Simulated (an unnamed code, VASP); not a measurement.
# LiNbO3: VASP beside the unnamed code

Wanted: the spread between two codes on one cell, functional and k mesh. The cell is taken from a series of runs on this material, whose earlier steps may have relaxed, scaled, displaced or heated it; both programs get it as it stands.

Calculated with the unnamed code; plane waves, with VASP 6.6.1 beside it; G0W0 gap at LDA.

## Step 1: Starting point

It takes space group R3c (No. 161, trigonal). The conventional cell has a = 5.203 Å, b = 5.203 Å, c = 13.810 Å, α = 90.00°, β = 90.00°, γ = 120.00°. Nearest to Li lie 6 O at 2.12 to 2.24 Å. Nb has 6 O at 1.88 to 2.11 Å nearest. O has 2 Nb at 1.88 to 2.11 Å and 2 Li at 2.12 to 2.24 Å nearest. Farther neighbours and most contacts between anions are not listed.

Structure file:

```cif
data_structure
_symmetry_space_group_name_H-M 'R3c:H'
_symmetry_Int_Tables_number 161
_cell_length_a 5.2031
_cell_length_b 5.2031
_cell_length_c 13.8095
_cell_angle_alpha 90.000
_cell_angle_beta 90.000
_cell_angle_gamma 120.000
_cell_volume 323.77
loop_
_atom_site_label
_atom_site_type_symbol
_atom_site_symmetry_multiplicity
_atom_site_Wyckoff_symbol
_atom_site_fract_x
_atom_site_fract_y
_atom_site_fract_z
_atom_site_occupancy
Li1 Li 6 a 0.66667 0.33333 0.05121 1
Nb1 Nb 6 a 0.00000 0.00000 0.00116 1
O1 O 18 b 0.00959 0.38892 0.26972 1
```

## Step 2: VASP: G0W0 gap, LDA

Quasiparticle shifts depend on high empty states and on the cores, so they are the hardest test of two PAW sets.

Lines of VASP's logs that name or quote its potential files are left out.

The run reads the wave functions of an earlier VASP run, which isn't shown here.

The input, INCAR:

```
SYSTEM = LiNbO3
PREC = Accurate
ENCUT = 460
ISMEAR = 0
SIGMA = 0.01
LREAL = .FALSE.
GGA = CA
NBANDS = 536
LASPH = .TRUE.
ALGO = EVGW0
NELMGW = 1
ENCUTGW = 160
NOMEGA = 64
PRECFOCK = Fast
NBANDSGW = 48
LWAVE = .FALSE.
LCHARG = .FALSE.
```

The input, POSCAR:

```
LiNbO3
1.0
    2.6015580000      1.5020102099      4.6031774621
   -2.6015580000      1.5020102099      4.6031774621
    0.0000000000     -3.0040204249      4.6031774605
Li Nb O
2 2 6
Direct
    0.7178721379      0.7178721379      0.7178721379
    0.2178721379      0.2178721379      0.2178721379
    0.0011559487      0.0011559487      0.0011559487
    0.5011559487      0.5011559487      0.5011559487
    0.2793127345      0.6490443437      0.8807998353
    0.6490443437      0.8807998353      0.2793127345
    0.8807998353      0.2793127345      0.6490443437
    0.3807998353      0.1490443437      0.7793127345
    0.7793127345      0.3807998353      0.1490443437
    0.1490443437      0.7793127345      0.3807998353
```

The input, KPOINTS:

```
Automatic mesh
0
Gamma
4 4 4
0 0 0
```

The projector-augmented-wave data sets are Li_sv_GW, Nb_sv_GW and O_GW (LDA family, release 64).

Command:

```
mpirun -np 8 vasp_std
```

Numbers of over 12 decimals in the logs are rounded to 6 here.

What it wrote:

```text
[banner, memory and clock lines left out]
running    8 mpi-ranks, on    1 nodes
 distrk:  each k-point on    8 cores,    1 groups
 distr:  one band on    1 cores,    8 groups

 POSCAR found type information on POSCAR LiNbO
 POSCAR found :  3 types and      10 ions
|                                                                             |
|           W    W    AA    RRRRR   N    N  II  N    N   GGGG   !!!           |
|           W    W   A  A   R    R  NN   N  II  NN   N  G    G  !!!           |
|           W    W  A    A  R    R  N N  N  II  N N  N  G       !!!           |
|           W WW W  AAAAAA  RRRRR   N  N N  II  N  N N  G  GGG   !            |
|           WW  WW  A    A  R   R   N   NN  II  N   NN  G    G                |
|           W    W  A    A  R    R  N    N  II  N    N   GGGG   !!!           |
|                                                                             |
|     For optimal performance we recommend to set                             |
|       NCORE = 2 up to number-of-cores-per-socket                            |
|     NCORE specifies how many cores store one orbital (NPAR=cpu/NCORE).      |
|     This setting can greatly improve the performance of VASP for DFT.       |
|     The default, NCORE=1 might be grossly inefficient on modern             |
|     multi-core architectures or massively parallel machines. Do your [...]  |
|     Unfortunately you need to use the default for GW and RPA                |
|     calculations (for HF NCORE is supported but not extensively tested      |
|     yet).                                                                   |
|                                                                             |

|                                                                             |
|           W    W    AA    RRRRR   N    N  II  N    N   GGGG   !!!           |
|           W    W   A  A   R    R  NN   N  II  NN   N  G    G  !!!           |
|           W    W  A    A  R    R  N N  N  II  N N  N  G       !!!           |
|           W WW W  AAAAAA  RRRRR   N  N N  II  N  N N  G  GGG   !            |
|           WW  WW  A    A  R   R   N   NN  II  N   NN  G    G                |
|           W    W  A    A  R    R  N    N  II  N    N   GGGG   !!!           |
|                                                                             |
|     The default for ENCUTGWSOFT is different in this version of VASP.       |
|     please manually set ENCUTGWSOFT =160 in the INCAR file.                 |
|                                                                             |

 LDA part: xc-table for (Slater(with rela. corr.)+CA(PZ))
 , standard interpolation
 found WAVECAR, reading the header
 POSCAR, INCAR and KPOINTS ok, starting setup
 FFT: planning ... GRIDC
 FFT: planning ... GRID_SOFT
 FFT: planning ... GRID
 reading WAVECAR
 the WAVECAR file was read successfully
 initial charge from wavefunction

 The Fermi energy was updated, please check that it is located mid-gap
 values below the HOMO (VB) or above the LUMO (CB) will cause erroneous energies
 E-fermi :   4.5012

 calculate exact exchange contribution
 the WAVEDER file was read successfully
energies w=
    0.000    0.000    1.383    0.000    2.762    0.000    4.136    0.000
    5.501    0.000    6.855    0.000    8.195    0.000    9.520    0.000
   10.829    0.000   12.121    0.000   13.396    0.000   14.653    0.000
   15.893    0.000   17.116    0.000   18.324    0.000   19.518    0.000
   20.700    0.000   21.870    0.000   23.032    0.000   24.186    0.000
   25.335    0.000   26.482    0.000   27.628    0.000   28.776    0.000
   29.930    0.000   31.091    0.000   32.263    0.000   33.449    0.000
   34.652    0.000   35.877    0.000   37.126    0.000   38.405    0.000
   39.718    0.000   41.070    0.000   42.467    0.000   43.915    0.000
   45.423    0.000   46.997    0.000   48.646    0.000   50.382    0.000
   52.216    0.000   54.163    0.000   56.237    0.000   58.459    0.000
   60.851    0.000   63.439    0.000   66.254    0.000   69.336    0.000
   72.731    0.000   76.497    0.000   80.705    0.000   85.447    0.000
   90.839    0.000   97.032    0.000  104.224    0.000  112.688    0.000
  122.796    0.000  135.080    0.000  150.326    0.000  169.743    0.000
  195.290    0.000  230.374    0.000  281.473    0.000  362.637    0.000
 responsefunction array rank=     512
 LDA part: xc-table for (Slater(with rela. corr.)+CA(PZ))
 , standard interpolation

 allocating   8 responsefunctions rank=   512
 shmem allocating  64 responsefunctions rank=   512
 response function shared by NCSHMEM nodes    1
 Doing            8  frequencies on each core in blocks of           64
NQ=   1    0.0000    0.0000    0.0000,
|.........|.........|.........|.........|.........|.........|.........|.........
 performed       2853000 updates of chi_q(r,r)
 total number of BLAS operations       5593.69 Gflops
NQ=   2    0.2500    0.0000    0.0000,
|.........|.........|.........|.........|.........|.........|.........|.........
 performed       7713000 updates of chi_q(r,r)
 total number of BLAS operations      15353.44 Gflops
NQ=   3    0.5000    0.0000    0.0000,
|.........|.........|.........|.........|.........|.........|.........|.........
 performed      11595000 updates of chi_q(r,r)
 total number of BLAS operations      23056.95 Gflops
NQ=   4    0.2500    0.2500    0.0000,
|.........|.........|.........|.........|.........|.........|.........|.........
 performed      16455000 updates of chi_q(r,r)
 total number of BLAS operations      32661.48 Gflops
NQ=   5    0.5000    0.2500    0.0000,
|.........|.........|.........|.........|.........|.........|.........|.........
 performed      21932000 updates of chi_q(r,r)
 total number of BLAS operations      43399.24 Gflops
NQ=   6   -0.2500    0.2500    0.0000,
|.........|.........|.........|.........|.........|.........|.........|.........
 performed      27101000 updates of chi_q(r,r)
 total number of BLAS operations      53613.85 Gflops
NQ=   7    0.5000    0.5000    0.0000,
|.........|.........|.........|.........|.........|.........|.........|.........
 performed      30983000 updates of chi_q(r,r)
 total number of BLAS operations      61194.10 Gflops
NQ=   8    0.2500    0.2500    0.2500,
|.........|.........|.........|.........|.........|.........|.........|.........
 performed      34196000 updates of chi_q(r,r)
 total number of BLAS operations      67802.98 Gflops
NQ=   9    0.5000    0.2500    0.2500,
|.........|.........|.........|.........|.........|.........|.........|.........
 performed      39056000 updates of chi_q(r,r)
 total number of BLAS operations      77679.97 Gflops
NQ=  10   -0.2500    0.2500    0.2500,
|.........|.........|.........|.........|.........|.........|.........|.........
 performed      43916000 updates of chi_q(r,r)
 total number of BLAS operations      87092.23 Gflops
NQ=  11    0.5000    0.5000    0.2500,
|.........|.........|.........|.........|.........|.........|.........|.........
 performed      48776000 updates of chi_q(r,r)
 total number of BLAS operations      96466.26 Gflops
NQ=  12   -0.2500    0.5000    0.2500,
|.........|.........|.........|.........|.........|.........|.........|.........
 performed      53945000 updates of chi_q(r,r)
 total number of BLAS operations     106557.93 Gflops
NQ=  13    0.5000    0.5000    0.5000,
|.........|.........|.........|.........|.........|.........|.........|.........
 performed      56798000 updates of chi_q(r,r)
 total number of BLAS operations     112449.29 Gflops
 resolving degeneracies of screened two electron integrals

 calculate QP shifts <psi_nk| G(iteration)W_0 |psi_nk>: iteration 1
 entering main loop
```

From OUTCAR (step 2):

```text
ion  position               nearest neighbor table
   1  0.718  0.718  0.718-
   2  0.218  0.218  0.218-
   3  0.001  0.001  0.001-   6 1.88   7 1.88   5 1.88   8 2.11   9 2.11  10 2.11
   4  0.501  0.501  0.501-   8 1.88   9 1.88  10 1.88   6 2.11   7 2.11   5 2.11
   5  0.279  0.649  0.881-   3 1.88   4 2.11
   6  0.649  0.881  0.279-   3 1.88   4 2.11
   7  0.881  0.279  0.649-   3 1.88   4 2.11
   8  0.381  0.149  0.779-   4 1.88   3 2.11
   9  0.779  0.381  0.149-   4 1.88   3 2.11
  10  0.149  0.779  0.381-   4 1.88   3 2.11

  LATTYP: Found a trigonal (rhomboedric) cell.
 ALAT       =     5.4966700324
 COS(alpha) =     0.5519797055

 Subroutine GETGRP returns: Found  6 space group operations
 (whereof  3 operations were pure point group operations)

The static configuration has the point symmetry C_3 .
 The point group associated with its full space group is C_3v.

 Found     13 irreducible k-points:

   k-points           NKPTS =     13   k-points in BZ     NKDIM =     64   number of bands    NBANDS=    536

   dimension x,y,z NGX =    40 NGY =   40 NGZ =   40
   dimension x,y,z NGXF=    80 NGYF=   80 NGZF=   80

   ENCUT  =  460.0 eV  33.81 Ry    5.81 a.u.   9.61  9.61  9.61*2*pi/ulx,y,z

   NELECT =      68.0000    total number of electrons

  energy-cutoff  :      460.00
  volume of cell :      107.92
      direct lattice vectors                 reciprocal lattice vectors
     2.601558000  1.502010210  4.603177462     0.192192525  0.110962406  0.072413748
    -2.601558000  1.502010210  4.603177462    -0.192192525  0.110962406  0.072413748
     0.000000000 -3.004020425  4.603177461     0.000000000 -0.221924812  0.072413748

 k-points in reciprocal lattice and weights: Automatic mesh
   0.00000000  0.00000000  0.00000000       0.016
   0.25000000  0.00000000  0.00000000       0.094
   0.50000000  0.00000000  0.00000000       0.047
   0.25000000  0.25000000  0.00000000       0.094
   0.50000000  0.25000000  0.00000000       0.188
  -0.25000000  0.25000000  0.00000000       0.094
   0.50000000  0.50000000  0.00000000       0.047
   0.25000000  0.25000000  0.25000000       0.031
   0.50000000  0.25000000  0.25000000       0.094
  -0.25000000  0.25000000  0.25000000       0.094
   0.50000000  0.50000000  0.25000000       0.094
  -0.25000000  0.50000000  0.25000000       0.094
   0.50000000  0.50000000  0.50000000       0.016

 E-fermi :   4.5012

 QP shifts <psi_nk| G(iteration)W_0 |psi_nk>: iteration 1
 for sc-GW calculations column KS-energies equals QP-energies in previous step
 and V_xc(KS)=  KS-energies - (<T + V_ion + V_H > + <T+V_H+V_ion>^1  + <V_x>^1)
 k-point   1 :       0.0000    0.0000    0.0000
  band No.  KS-energies  QP-energies   sigma(KS)   V_xc(KS)     V^pw_x(r,r')   Z            occupation Imag(sigma)
    ...
     31       2.1348       1.6877     -20.1408     -19.5213     -24.4572       0.7217       2.0000       0.2821
     32       2.3883       1.8876     -20.1277     -19.4370     -24.5749       0.7248       2.0000       0.2721
     33       2.8034       2.3629     -20.2628     -19.6566     -24.5652       0.7268       2.0000       0.2584
     34       2.8034       2.3629     -20.2628     -19.6566     -24.5652       0.7268       2.0000       0.2584
     35       6.1989       7.3922     -15.5386     -17.0948     -10.9571       0.7668       0.0000      -0.1977
     36       6.1989       7.3922     -15.5386     -17.0948     -10.9571       0.7668       0.0000      -0.1977
     37       6.6433       7.8230     -15.8531     -17.4071     -11.3181       0.7592       0.0000      -0.2109
     38       7.9755       9.2805     -16.7606     -18.5139     -11.6821       0.7443       0.0000      -0.2690
    ...

 k-point   2 :       0.2500    0.0000    0.0000
  band No.  KS-energies  QP-energies   sigma(KS)   V_xc(KS)     V^pw_x(r,r')   Z            occupation Imag(sigma)
    ...
     31       2.3186       1.8561     -20.0749     -19.4355     -24.3625       0.7233       2.0000       0.2710
     32       2.4499       1.9789     -20.0202     -19.3694     -24.3364       0.7237       2.0000       0.2697
     33       2.6198       2.1604     -19.9212     -19.2856     -24.2218       0.7228       2.0000       0.2668
     34       2.7378       2.2873     -20.2329     -19.6126     -24.5391       0.7262       2.0000       0.2605
     35       6.3130       7.5024     -15.6389     -17.1964     -10.9936       0.7637       0.0000      -0.2024
     36       6.4220       7.6161     -15.5762     -17.1422     -10.9621       0.7625       0.0000      -0.2042
     37       6.8390       8.0434     -15.9410     -17.5375     -11.2396       0.7544       0.0000      -0.2216
     38       7.7273       8.9620     -16.3321     -17.9955     -11.2566       0.7423       0.0000      -0.2709
    ...

 k-point   3 :       0.5000    0.0000    0.0000
  band No.  KS-energies  QP-energies   sigma(KS)   V_xc(KS)     V^pw_x(r,r')   Z            occupation Imag(sigma)
    ...
     31       2.4991       2.0291     -20.1589     -19.5111     -24.4864       0.7256       2.0000       0.2651
     32       2.4991       2.0291     -20.1589     -19.5111     -24.4864       0.7256       2.0000       0.2651
     33       2.5551       2.0902     -20.0421     -19.3991     -24.3705       0.7231       2.0000       0.2679
     34       2.5551       2.0902     -20.0421     -19.3991     -24.3705       0.7231       2.0000       0.2679
     35       6.6774       7.8740     -15.7419     -17.3177     -11.0126       0.7594       0.0000      -0.2171
     36       6.6774       7.8740     -15.7419     -17.3177     -11.0126       0.7594       0.0000      -0.2171
     37       7.4436       8.6759     -16.2793     -17.9220     -11.4806       0.7501       0.0000      -0.2487
     38       7.4436       8.6759     -16.2793     -17.9220     -11.4806       0.7501       0.0000      -0.2487
    ...

 k-point   4 :       0.2500    0.2500    0.0000
  band No.  KS-energies  QP-energies   sigma(KS)   V_xc(KS)     V^pw_x(r,r')   Z            occupation Imag(sigma)
    ...
     31       2.1254       1.6498     -20.1197     -19.4656     -24.3941       0.7270       2.0000       0.2702
     32       2.4718       1.9951     -20.0347     -19.3754     -24.3933       0.7230       2.0000       0.2719
     33       2.5091       2.0649     -20.1364     -19.5241     -24.3591       0.7256       2.0000       0.2623
     34       2.7306       2.2749     -20.1360     -19.5069     -24.4890       0.7245       2.0000       0.2647
     35       6.2783       7.4665     -15.6831     -17.2371     -11.1335       0.7646       0.0000      -0.1989
     36       6.8456       8.0435     -16.0104     -17.6036     -11.3893       0.7519       0.0000      -0.2209
     37       6.9268       8.1259     -16.1548     -17.7515     -11.5088       0.7510       0.0000      -0.2233
     38       7.4966       8.7490     -16.3631     -18.0317     -11.4779       0.7506       0.0000      -0.2488
    ...

[... 4 further parts left out ...]
```

## Correction: the frequency grid was too coarse

VASP gave no warning about it, but the frequency grid of VASP's run of step 2 is coarse. NOMEGA = 64 has to cover frequencies up to 363 eV, and near 10 eV its points are 1.31 eV apart. A coarse grid also brings a wide broadening, because the default CSHIFT goes as OMEGAMAX/NOMEGA, and that shifts the quasiparticle levels.

The rerun takes more frequencies, sets the end of the grid's dense part (OMEGAMAX), and fixes CSHIFT so that grid and broadening can be tested one at a time. After a fresh ground state and empty bands, the GW step runs with these changes:

```diff
-NOMEGA = 64
+NOMEGA = 384
+MAXMEM = 1400
+OMEGAMAX = 30
+CSHIFT = 0.2
```

MAXMEM only caps each rank's memory. Started by `mpirun -np 8 vasp_std`, it gives these band edges in OUTCAR:

```text
 k-point   1 :       0.0000    0.0000    0.0000
  band No.  KS-energies  QP-energies   sigma(KS)   V_xc(KS)     V^pw_x(r,r')   Z            occupation Imag(sigma)
    ...
     34       2.8034       2.3922     -20.2239     -19.6566     -24.5652       0.7249       2.0000       0.0516
     35       6.1989       7.3631     -15.5804     -17.0948     -10.9571       0.7687       0.0000      -0.0447
```

The series that tests it:

| run | NOMEGA | OMEGAMAX (eV) | CSHIFT (eV) | spacing near 10 eV (eV) | gap (eV) |
| --- | --- | --- | --- | --- | --- |
| first run | 64 | default | default | 1.31 | 5.029 |
| the same again | 64 | default | default | 1.31 | 5.029 |
| test | 192 | 30 | 0.4 | 0.31 | 4.982 |
| test | 192 | 30 | 0.2 | 0.31 | 4.965 |
| rerun | 384 | 30 | 0.2 | 0.15 | 4.971 |

Doubling the grid from 192 to 384 points moves the gap by 6 meV. Halving the broadening from 0.4 to 0.2 eV moves it by 17 meV. So the frequency integration is now good to about 0.02 eV. The first run was on 8 MPI ranks of Intel Xeon 6975P-C (Granite Rapids), shared host. The new runs used another build of VASP 6.6.1, on 8 MPI ranks of AMD EPYC (Zen 3) in a virtual machine, shared host.

The quasiparticle gap on this mesh is 4.97 eV, not 5.03 eV: the first grid put it 0.06 eV (1 %) too high. Anything else that rests on VASP's first quasiparticle levels still carries the first grid's error. The reruns keep the bands, response cutoff and k mesh of the first, so they say nothing about convergence in those.

(Part 1 of 2 ends here.)

[Lines on the potential files, build, host, timing and source positions are cut from VASP's logs without a mark.]

[Logs are printed without paths, hosts, clocks, repeated set-up lines and the standing remarks that a program may print on its own settings, such as how far it seeks lower states.]

[Hosts, paths, dates, database ids (printed as entryN), source tags and the programs' standing remarks are cut or masked in the printed files.]
